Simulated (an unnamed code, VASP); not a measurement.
**Se: VASP beside the unnamed code**

```xyz
6
Lattice="-0.0149 -0.0547 -2.7167 -0.0043 -5.3772 -0.1118 -10.8505 -0.0086 -0.0609" Properties=species:S:1:pos:R:3 pbc="T T T"
Se   -5.4863   -5.4719   -0.1703
Se    0.0587    0.0268    0.0737
Se  -10.8979   -2.7128   -0.0689
Se   -5.3237   -2.6638   -2.8030
Se   -8.2638   -5.5247   -2.8971
Se   -2.7002   -5.3522   -2.9145
```

Change from the starting cell: cell x2, atoms moved at random (sigma 0.1 Å) and cell strained at random (1.5 %), then relaxed without symmetry.

Alike in both runs: task relaxation of cell and atoms; functional PBE; k mesh 8 × 4 × 2; occupations gaussian, width 0.2 eV; no spin polarisation.

```csv
,VASP,unnamed code
version,VASP 6.6.1,unnamed code
potentials or method,"VASP PAW PBE potentials, release 64 (Se), cutoff 600 eV","scalar-relativistic, plane waves, PAW"
valence electrons in the cell,36,96
```

The unnamed code gave:

- gap on the k mesh at the Fermi level, each at its own relaxed structure (eV): none
- relaxed volume (Å³/atom): 27.01
- relaxed cell length with the largest relative difference (Å): 10.860

Problem. Which values does VASP return?

Solution. gap on the k mesh at the Fermi level, each at its own relaxed structure (eV): none; relaxed volume (Å³/atom): 27.00; relaxed cell length with the largest relative difference (Å): 10.911.

A gap of «none» marks a metal or a gap that the smearing closes. VASP's potentials hold 36 valence electrons a cell and the unnamed code's 96, so a difference there can come from the potentials and not from the codes.

Noted on VASP's run: too few bands were computed for a metal, which may touch its energy and stress.

Cost of the runs:

- unnamed code: 211 s of wall time on 1 thread of an Arm Neoverse V2, started by `dft run input.yaml --threads 1 --pin off --max-ram 2560MiB --backend cpu --events-out ev --progress --plain --runs-dir out`.

Each time is that of a single run on a host shared with other jobs, which can slow it. The unnamed code's time covers its whole relaxation, of 8 steps. The unnamed code was a development build.

Follow-up:

The output of the VASP run above holds a warning:

```
Your highest band is occupied at some k-points! Unless you are
performing a calculation for an insulator or semiconductor, without
unoccupied bands, you have included TOO FEW BANDS!! Please increase
the parameter NBANDS in file INCAR to ensure that the highest band
is unoccupied at all k-points. It is always recommended to include
a few unoccupied bands to accelerate the convergence of
molecular-dynamics runs (even for insulators or semiconductors),
since the presence of unoccupied bands improves wavefunction
prediction and helps to suppress 'band-crossings'.
```

With 22 bands the highest one wasn't always empty. A run without an empty band can't tell whether further states should be occupied, and if they should, its results are off.

The run was repeated with this line in the INCAR, all else as before:

```
NBANDS = 31
```

The warning no longer appears.

|  | first run | second run |
| --- | --- | --- |
| relaxed volume per atom (Å³) | 27.00 | 27.00 |
| relaxed length of the third cell vector (Å) | 10.911 | 10.923 |

Here the values hardly move, which could only be known by checking.

Both runs used VASP 6.6.1, the later one in a build with local bug fixes.
